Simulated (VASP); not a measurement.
The system is MgZnO4.

```
Mg Zn O
1.0
     0.00000    3.20570    3.20570
     3.20570    0.00000    3.20570
     3.20570    3.20570    0.00000
Mg Zn O
1 1 4
Direct
  0.00000 0.00000 0.00000
  0.50000 0.50000 0.50000
  0.61900 0.12700 0.12700
  0.12700 0.12700 0.12700
  0.12700 0.61900 0.12700
  0.12700 0.12700 0.61900
```

Base run:

```yaml
Program: VASP 6.6.1
Functional: PBE
Potentials_or_basis: VASP PAW PBE potentials, release 64 (Mg_sv, Zn, O)
Cutoff: 600 eV
k_mesh: 6 × 6 × 6
Occupations: gaussian, width 0.1 eV
Spin: collinear spin, ferromagnetic start
Starting_moments: "[0.0, 0.0, 1.0, 1.0, 1.0, 1.0] μB"
```

Its results: band gap on the k mesh zero (filled and empty bands overlap); pressure 100.9 GPa; net moment 4.02 μB per cell; site moments Mg +0.23; Zn -0.05; O +0.91 μB; largest force 22.333 eV/Å.

Task: The run is repeated on the same cell with these changes: potentials or basis from VASP PAW PBE potentials, release 64 (Mg_sv, Zn, O) to VASP PAW PBE potentials, release 64 (Mg, Zn, O); cutoff from 600 eV to 520 eV; further incar settings from ALGO = Normal; EDIFF = 1e-06; NBANDS = 36 to ALGO = Normal; EDIFF = 1e-06; NBANDS = 32; valence electrons from 46 to 38. What comes out?

Result: Band gap on the k mesh zero (filled and empty bands overlap); pressure 106.1 GPa; net moment 4.02 μB per cell; site moments Mg +0.41; Zn -0.05; O +0.91 μB; largest force 23.401 eV/Å.

Caveats: forces of over 1 eV/Å act on the atoms, so gaps and moduli don't describe the material at rest; the cutoff is under 1.25 times the usual one of these potentials, so pressure, stress and relaxed cells hold a basis-set (Pulay) error (some runs).

Checking the settings:

A setting needs another look in one of the VASP runs behind these results (MgZnO4, PBE, 6×6×6 mesh, Mg_sv). ENCUT = 600 eV leaves little margin over the default cutoff (ENMAX) of the Mg_sv potential. An incomplete basis shows most in the stress, where it acts as a false pressure (Pulay stress), and so also in a relaxed cell. The usual choice for stresses is about 1.3 times the largest ENMAX.

The run was repeated with this line in the INCAR, all else as before:

```
ENCUT = 650
```

|  | first run | second run |
| --- | --- | --- |
| pressure (GPa) | 100.93 | 100.60 |
| size of the cell's net moment (μB) | 4.02 | 4.02 |
| largest force on an atom (eV/Å) | 22.333 | 22.321 |

With the change the pressure falls by 0.33 GPa. As far as this setting goes, the second run's values are the better ones. The other settings and the input cell are as before, and weren't tested.

Both runs used VASP 6.6.1, the later one in a build with local bug fixes that don't change this comparison. The second took 99 s on one core of an Intel Xeon 6975P-C, on a shared host.

The runs were launched with `mpirun -np 1 vasp_std > vasp.out`.
